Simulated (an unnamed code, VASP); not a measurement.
**Cross-check of WAu (W-Au-Au-W stack, (111) layers) between VASP and the unnamed code**

One calculation is typed for both programs; each brings its own data sets. How far apart do they land? The cell is taken from a series of runs on this material, whose earlier steps may have relaxed, scaled, displaced or heated it; both programs get it as it stands.

Method: plane waves, with VASP 6.6.1 beside it; PBEsol, in the unnamed code.

### Step 1. Starting point

The cell holds 4 atoms: 2 W and 2 Au. Its edges and angles: a = 2.752 Å, b = 2.752 Å, c = 37.934 Å, α = 90.0°, β = 90.0°, γ = 120.0°. It derives from WAu. Vacuum lies along c.

### Step 2. VASP: zone-centre phonons, PBEsol

Second derivatives magnify differences that forces hide, and they need a tight electronic threshold.

Lines of VASP's logs that name or quote its potential files are left out.

Input file INCAR:

```
SYSTEM = WAu
PREC = Accurate
ENCUT = 600
EDIFF = 1E-08
NELM = 120
ISMEAR = 1
SIGMA = 0.2
LREAL = .FALSE.
ALGO = Normal
GGA = PS
NBANDS = 23
LASPH = .TRUE.
LORBIT = 11
LWAVE = .FALSE.
LCHARG = .FALSE.
ISIF = 2
LDIPOL = .TRUE.
IDIPOL = 3
DIPOL = 0.5 0.5 0.238
LVHAR = .TRUE.
IBRION = 8
GGA_COMPAT = .FALSE.
NELMDL = -8
KPAR = 2
```

Input file POSCAR:

```
WAu
1.0
    2.7524791643      0.0000000000      0.0000000000
   -1.3762395822      2.3837168797      0.0000000000
    0.0000000000      0.0000000000     37.9335366104
W Au
2 2
Direct
    0.0000000000      0.0000000000      0.1429683814
    0.0000000000      0.0000000000      0.3333059556
    0.3333333333      0.6666666667      0.2047804911
    0.6666666667      0.3333333333      0.2714938459
```

Input file KPOINTS:

```
Automatic mesh
0
Gamma
6 6 1
0 0 0
```

PAW data sets: W and Au (PBE family, release 64).

Launch:

```sh
$ mpirun -np 2 vasp_std
```

Numbers of over 12 decimals in the logs are rounded to 6 here.

Log:

```text
[banner, memory and clock lines left out]
running    2 mpi-ranks, on    1 nodes
 distrk:  each k-point on    1 cores,    2 groups
 distr:  one band on    1 cores,    1 groups

 POSCAR found type information on POSCAR W Au
 POSCAR found :  2 types and       4 ions
|                                                                             |
|               ----> ADVICE to this user running VASP <----                  |
|                                                                             |
|     You enforced a specific xc type in the INCAR file but a different       |
|     [... a line on the potential file left out ...]
|     I HOPE YOU KNOW WHAT YOU ARE DOING!                                     |
|                                                                             |

 LDA part: xc-table for (Slater+PW92), standard interpolation
 POSCAR, INCAR and KPOINTS ok, starting setup
 FFT: planning ... GRIDC
 FFT: planning ... GRID_SOFT
 FFT: planning ... GRID
 WAVECAR not read
 entering main loop
       N       E                     dE             d eps       ncg     rms          rms(c)
DAV:   1     0.231557062434E+03    0.23156E+03   -0.13927E+04   322   0.129E+03
DAV:   2    -0.194134861503E+02   -0.25097E+03   -0.24256E+03   480   0.252E+02
DAV:   3    -0.345694918043E+02   -0.15156E+02   -0.14638E+02   413   0.637E+01
DAV:   4    -0.350138626612E+02   -0.44437E+00   -0.43959E+00   435   0.111E+01
DAV:   5    -0.350221455835E+02   -0.82829E-02   -0.83057E-02   462   0.142E+00
DAV:   6    -0.350223784270E+02   -0.23284E-03   -0.23304E-03   473   0.212E-01
DAV:   7    -0.350223853523E+02   -0.69253E-05   -0.69239E-05   455   0.319E-02
DAV:   8    -0.350223856421E+02   -0.28977E-06   -0.28988E-06   452   0.566E-03    0.283E+01
DAV:   9    -0.343261251734E+02    0.69626E+00   -0.27300E+01   388   0.487E+01    0.265E+01
DAV:  10    -0.313871514087E+02    0.29390E+01   -0.63900E+00   387   0.241E+01    0.921E+00
DAV:  11    -0.312837634198E+02    0.10339E+00   -0.16711E+00   350   0.652E+00    0.386E+00
DAV:  12    -0.312746498956E+02    0.91135E-02   -0.58874E-02   397   0.135E+00    0.233E+00
DAV:  13    -0.312591711037E+02    0.15479E-01   -0.60917E-02   388   0.145E+00    0.420E-01
DAV:  14    -0.312591141500E+02    0.56954E-04   -0.43149E-03   395   0.400E-01    0.189E-01
[...]
DAV:  27    -0.312591554527E+02   -0.67454E-06   -0.97624E-09   232   0.450E-04    0.128E-04
DAV:  28    -0.312591563994E+02   -0.94670E-06   -0.35397E-08   269   0.480E-04    0.946E-05
DAV:  29    -0.312591565464E+02   -0.14702E-06   -0.24949E-09   239   0.261E-04    0.126E-04
DAV:  30    -0.312591566705E+02   -0.12409E-06   -0.98211E-10   253   0.133E-04    0.624E-05
DAV:  31    -0.312591567718E+02   -0.10134E-06   -0.14013E-09   246   0.149E-04    0.398E-05
DAV:  32    -0.312591568044E+02   -0.32559E-07   -0.81764E-11   231   0.111E-04    0.224E-05
DAV:  33    -0.312591568181E+02   -0.13726E-07    0.16742E-10   217   0.632E-05    0.190E-05
DAV:  34    -0.312591568217E+02   -0.35866E-08    0.28468E-10   210   0.305E-05
   1 F= -.31259157E+02 E0= -.31259112E+02  d E =-.135454E-03
 Linear response reoptimize wavefunctions to high precision
DAV:   1    -0.312591568232E+02   -0.14693E-08    0.30544E-10   210   0.224E-05
DAV:   2    -0.312591568231E+02    0.61846E-10    0.30481E-10   210   0.858E-06
 Linear response DOF=           4
 Linear response progress:
  Degree of freedom:   1/  4
       N       E                     dE             d eps       ncg     rms          rms(c)
RMM:   1    -0.108225711782E+00   -0.10823E+00   -0.79884E-02  1441   0.144E+00
RMM:   2    -0.107609024114E+00    0.61669E-03   -0.11703E-03  1385   0.168E-01    0.132E-01
RMM:   3    -0.106495508409E+00    0.11135E-02   -0.43212E-04  1383   0.941E-02    0.727E-02
RMM:   4    -0.105824096738E+00    0.67141E-03   -0.54461E-04  1400   0.108E-01    0.148E-02
RMM:   5    -0.105865520702E+00   -0.41424E-04   -0.19055E-05  1541   0.181E-02    0.445E-02
RMM:   6    -0.105793371660E+00    0.72149E-04   -0.10814E-05  1525   0.128E-02    0.128E-03
RMM:   7    -0.105790927823E+00    0.24438E-05   -0.10804E-06  1610   0.266E-03    0.950E-04
RMM:   8    -0.105790241324E+00    0.68650E-06   -0.54621E-07  1603   0.836E-04    0.535E-04
RMM:   9    -0.105788392973E+00    0.18484E-05    0.35056E-08  1588   0.417E-04    0.442E-04
RMM:  10    -0.105787627725E+00    0.76525E-06    0.97745E-08  1648   0.274E-04    0.168E-04
RMM:  11    -0.105787537274E+00    0.90451E-07    0.47060E-09  1662   0.128E-04    0.304E-05
RMM:  12    -0.105787498050E+00    0.39224E-07   -0.12574E-08  1749   0.772E-05    0.118E-05
RMM:  13    -0.105787498475E+00   -0.42543E-09   -0.12120E-08  1805   0.545E-05    0.755E-06
 first order change of Fermi-energy   0.34929E-03
 force on displaced ion       1 direction 1 :  -1.554  -0.000   0.000
 Linear response progress:
  Degree of freedom:   2/  4
       N       E                     dE             d eps       ncg     rms          rms(c)
RMM:   1    -0.247232855314E+00   -0.24723E+00    0.11095E+00   949   0.435E+00
RMM:   2    -0.303703357936E+00   -0.56471E-01   -0.75512E-02   511   0.178E+00    0.198E+00
RMM:   3    -0.211888852319E+02   -0.20885E+02   -0.44269E+00   716   0.726E+00    0.244E+01
RMM:   4    -0.177871365612E+00    0.21011E+02   -0.34782E+00   545   0.661E+00    0.257E-01
RMM:   5    -0.158588474462E+00    0.19283E-01   -0.98223E-03   493   0.651E-01    0.281E-01
RMM:   6    -0.155826980226E+00    0.27615E-02   -0.16267E-03   491   0.184E-01    0.102E-01
RMM:   7    -0.155397739426E+00    0.42924E-03   -0.16243E-04   518   0.499E-02    0.353E-02
RMM:   8    -0.155504871527E+00   -0.10713E-03   -0.31688E-05   529   0.236E-02    0.190E-02
RMM:   9    -0.155500378919E+00    0.44926E-05   -0.57284E-06   523   0.130E-02    0.914E-03
RMM:  10    -0.155545900529E+00   -0.45522E-04   -0.32923E-06   531   0.639E-03    0.382E-03
RMM:  11    -0.155560279044E+00   -0.14379E-04   -0.18054E-06   552   0.249E-03    0.523E-03
RMM:  12    -0.155597852397E+00   -0.37573E-04   -0.10449E-06   567   0.286E-03    0.210E-03
RMM:  13    -0.155613719769E+00   -0.15867E-04    0.32818E-07   578   0.127E-03    0.126E-03
RMM:  14    -0.155626712023E+00   -0.12992E-04   -0.79542E-07   571   0.111E-03    0.553E-04
[...]
RMM:  18    -0.155633071873E+00    0.18279E-06   -0.12939E-07   600   0.147E-04    0.405E-05
RMM:  19    -0.155632738847E+00    0.33303E-06   -0.13829E-07   607   0.136E-04    0.568E-05
RMM:  20    -0.155632408933E+00    0.32991E-06   -0.43064E-08   609   0.833E-05    0.425E-05
RMM:  21    -0.155631968361E+00    0.44057E-06   -0.26769E-08   607   0.789E-05    0.141E-05
RMM:  22    -0.155631848059E+00    0.12030E-06   -0.13857E-08   632   0.605E-05    0.869E-06
RMM:  23    -0.155631764323E+00    0.83736E-07   -0.26164E-08   622   0.584E-05    0.201E-06
RMM:  24    -0.155631753913E+00    0.10410E-07   -0.28190E-08   622   0.552E-05    0.782E-07
RMM:  25    -0.155631749280E+00    0.46322E-08   -0.33657E-08   546   0.540E-05    0.303E-07
 first order change of Fermi-energy   0.43623E-01
 force on displaced ion       1 direction 3 :   0.000  -0.000  -3.734
 Linear response progress:
  Degree of freedom:   3/  4
       N       E                     dE             d eps       ncg     rms          rms(c)
RMM:   1    -0.267017639312E+00   -0.26702E+00   -0.23819E-01  1583   0.329E+00
RMM:   2    -0.265008238909E+00    0.20094E-02   -0.34606E-03  1382   0.388E-01    0.118E-01
RMM:   3    -0.264149787546E+00    0.85845E-03   -0.56111E-04  1435   0.129E-01    0.573E-02
RMM:   4    -0.263682166839E+00    0.46762E-03   -0.60786E-04  1481   0.122E-01    0.163E-02
RMM:   5    -0.263709817703E+00   -0.27651E-04   -0.20882E-05  1526   0.245E-02    0.396E-02
RMM:   6    -0.263560454828E+00    0.14936E-03   -0.20536E-05  1488   0.226E-02    0.670E-03
RMM:   7    -0.263500646097E+00    0.59809E-04   -0.80862E-06  1514   0.145E-02    0.131E-03
RMM:   8    -0.263496197732E+00    0.44484E-05   -0.98538E-07  1624   0.278E-03    0.982E-04
RMM:   9    -0.263487074192E+00    0.91235E-05   -0.13041E-06  1613   0.995E-04    0.493E-04
RMM:  10    -0.263483855519E+00    0.32187E-05    0.77033E-08  1658   0.634E-04    0.144E-04
RMM:  11    -0.263482613587E+00    0.12419E-05    0.16476E-07  1703   0.352E-04    0.375E-05
RMM:  12    -0.263482584841E+00    0.28746E-07    0.28370E-07  1752   0.219E-04    0.107E-05
RMM:  13    -0.263482544508E+00    0.40333E-07   -0.22297E-09  1846   0.178E-04    0.861E-06
RMM:  14    -0.263482586152E+00   -0.41643E-07   -0.35783E-10  1818   0.171E-04    0.256E-06
RMM:  15    -0.263482611975E+00   -0.25823E-07   -0.34902E-08  1864   0.167E-04    0.117E-06
RMM:  16    -0.263482619720E+00   -0.77453E-08   -0.32545E-08  1506   0.165E-04    0.324E-07
 first order change of Fermi-energy  -0.15368E-04
 force on displaced ion       3 direction 1 :  -1.887   0.000   0.000
 Linear response progress:
  Degree of freedom:   4/  4
       N       E                     dE             d eps       ncg     rms          rms(c)
RMM:   1    -0.599339809699E+00   -0.59934E+00    0.33533E+00   946   0.779E+00
RMM:   2    -0.835467391579E+00   -0.23613E+00   -0.25276E-01   501   0.305E+00    0.345E+00
RMM:   3    -0.683918522860E+02   -0.67556E+02   -0.14012E+01   723   0.130E+01    0.442E+01
RMM:   4    -0.451258655181E+00    0.67941E+02   -0.11330E+01   601   0.118E+01    0.817E-01
RMM:   5    -0.348270162146E+00    0.10299E+00   -0.46656E-02   477   0.125E+00    0.297E-01
RMM:   6    -0.351224504283E+00   -0.29543E-02   -0.26218E-03   517   0.248E-01    0.323E-01
RMM:   7    -0.349746630096E+00    0.14779E-02   -0.33832E-04   535   0.773E-02    0.231E-01
RMM:   8    -0.348800969559E+00    0.94566E-03   -0.20343E-04   539   0.568E-02    0.119E-01
RMM:   9    -0.348969288878E+00   -0.16832E-03   -0.22763E-04   543   0.637E-02    0.251E-02
RMM:  10    -0.348940097648E+00    0.29191E-04   -0.13594E-05   512   0.181E-02    0.125E-02
RMM:  11    -0.348965675859E+00   -0.25578E-04    0.26506E-06   552   0.637E-03    0.115E-02
RMM:  12    -0.348979154922E+00   -0.13479E-04   -0.26233E-06   550   0.423E-03    0.651E-03
RMM:  13    -0.349004544697E+00   -0.25390E-04   -0.29810E-06   561   0.491E-03    0.272E-03
RMM:  14    -0.349031807898E+00   -0.27263E-04   -0.38402E-06   578   0.274E-03    0.147E-03
[...]
RMM:  18    -0.349043289190E+00    0.43212E-06    0.58696E-07   598   0.438E-04    0.117E-04
RMM:  19    -0.349042791842E+00    0.49735E-06    0.22821E-07   609   0.256E-04    0.130E-04
RMM:  20    -0.349042154251E+00    0.63759E-06   -0.32565E-08   603   0.229E-04    0.812E-05
RMM:  21    -0.349041660268E+00    0.49398E-06    0.26527E-08   615   0.184E-04    0.520E-05
RMM:  22    -0.349041194534E+00    0.46573E-06    0.78961E-08   625   0.153E-04    0.331E-05
RMM:  23    -0.349040984359E+00    0.21017E-06   -0.44339E-08   637   0.148E-04    0.121E-05
RMM:  24    -0.349040876083E+00    0.10828E-06    0.14833E-08   632   0.140E-04    0.196E-06
RMM:  25    -0.349040871405E+00    0.46783E-08    0.22960E-08   641   0.135E-04    0.567E-07
 first order change of Fermi-energy   0.16087E+00
 force on displaced ion       3 direction 3 :  -0.000   0.000 -13.441
 Linear response finished
```

Hardware: 2 MPI ranks of Intel Xeon Platinum 8488C (Sapphire Rapids), shared host.

### A fault in the set-up: the dipole correction in a response run

The input of VASP's phonon run in step 2 combines linear response (IBRION = 8) with the dipole correction (LDIPOL). VASP doesn't warn of that, but in this version the combination can spoil the modes that move atoms along the normal. The modes show it: a free slab can be moved in any direction at no cost, so three of them must be zero, yet only two lie within 10 cm⁻¹ of zero.

The rerun leaves the dipole correction out. Changes to INCAR:

```diff
-LDIPOL = .TRUE.
-IDIPOL = 3
-DIPOL = 0.5 0.5 0.238
-LVHAR = .TRUE.
```

VASP rounds the bands to 24 for these ranks. The runs side by side:

| run | LDIPOL |
| --- | --- |
| first run | on |
| rerun | off |
| finite displacements | on |

The modes in cm⁻¹, with imaginary ones negative and each column sorted, so that a row need not be the same vibration throughout:

| no. | first run | rerun | finite displacements |
| --- | --- | --- | --- |
| 1 | -60.1 | 0.0 | 0.0 |
| 2 | 0.0 | 0.0 | 0.0 |
| 3 | 0.0 | 0.0 | 0.0 |
| 4 | 20.0 | 20.0 | 20.0 |
| 5 | 20.0 | 20.0 | 20.0 |
| 6 | 60.5 | 60.5 | 60.5 |
| 7 | 65.7 | 65.7 | 66.0 |
| 8 | 65.7 | 65.7 | 66.0 |
| 9 | 71.4 | 71.4 | 71.3 |
| 10 | 71.4 | 71.4 | 71.3 |
| 11 | 148.5 | 131.9 | 132.0 |
| 12 | 161.4 | 148.5 | 148.5 |

Finite displacements (IBRION = 6) are an independent check, and do work with the dipole correction. Row by row, the rerun and that check differ by at most 0.4 cm⁻¹. Differences are taken before rounding. The first run was on 2 MPI ranks of Intel Xeon Platinum 8488C (Sapphire Rapids), shared host. The new runs used another build of VASP 6.6.1, on 4 MPI ranks of AMD EPYC (Zen 4) in a virtual machine, shared host.

Row by row, the first run and the rerun differ most at no. 1 (-60.1 against 0.0 cm⁻¹), no. 11 (148.5 against 131.9 cm⁻¹) and no. 12 (161.4 against 148.5 cm⁻¹). The new values replace the first ones. The other numbers above are still those of the first settings.

(Part 1 of 3 ends here.)

[Lines on the potential files, build, host, timing and source positions are cut from VASP's logs without a mark.]

[Logs are printed without paths, hosts, clocks, repeated set-up lines and the standing remarks that a program may print on its own settings, such as how far it seeks lower states.]

[Hosts, paths, dates, database ids (printed as entryN), source tags and the programs' standing remarks are cut or masked in the printed files.]

[VASP runs that did not converge can be left out without a line of their own.]
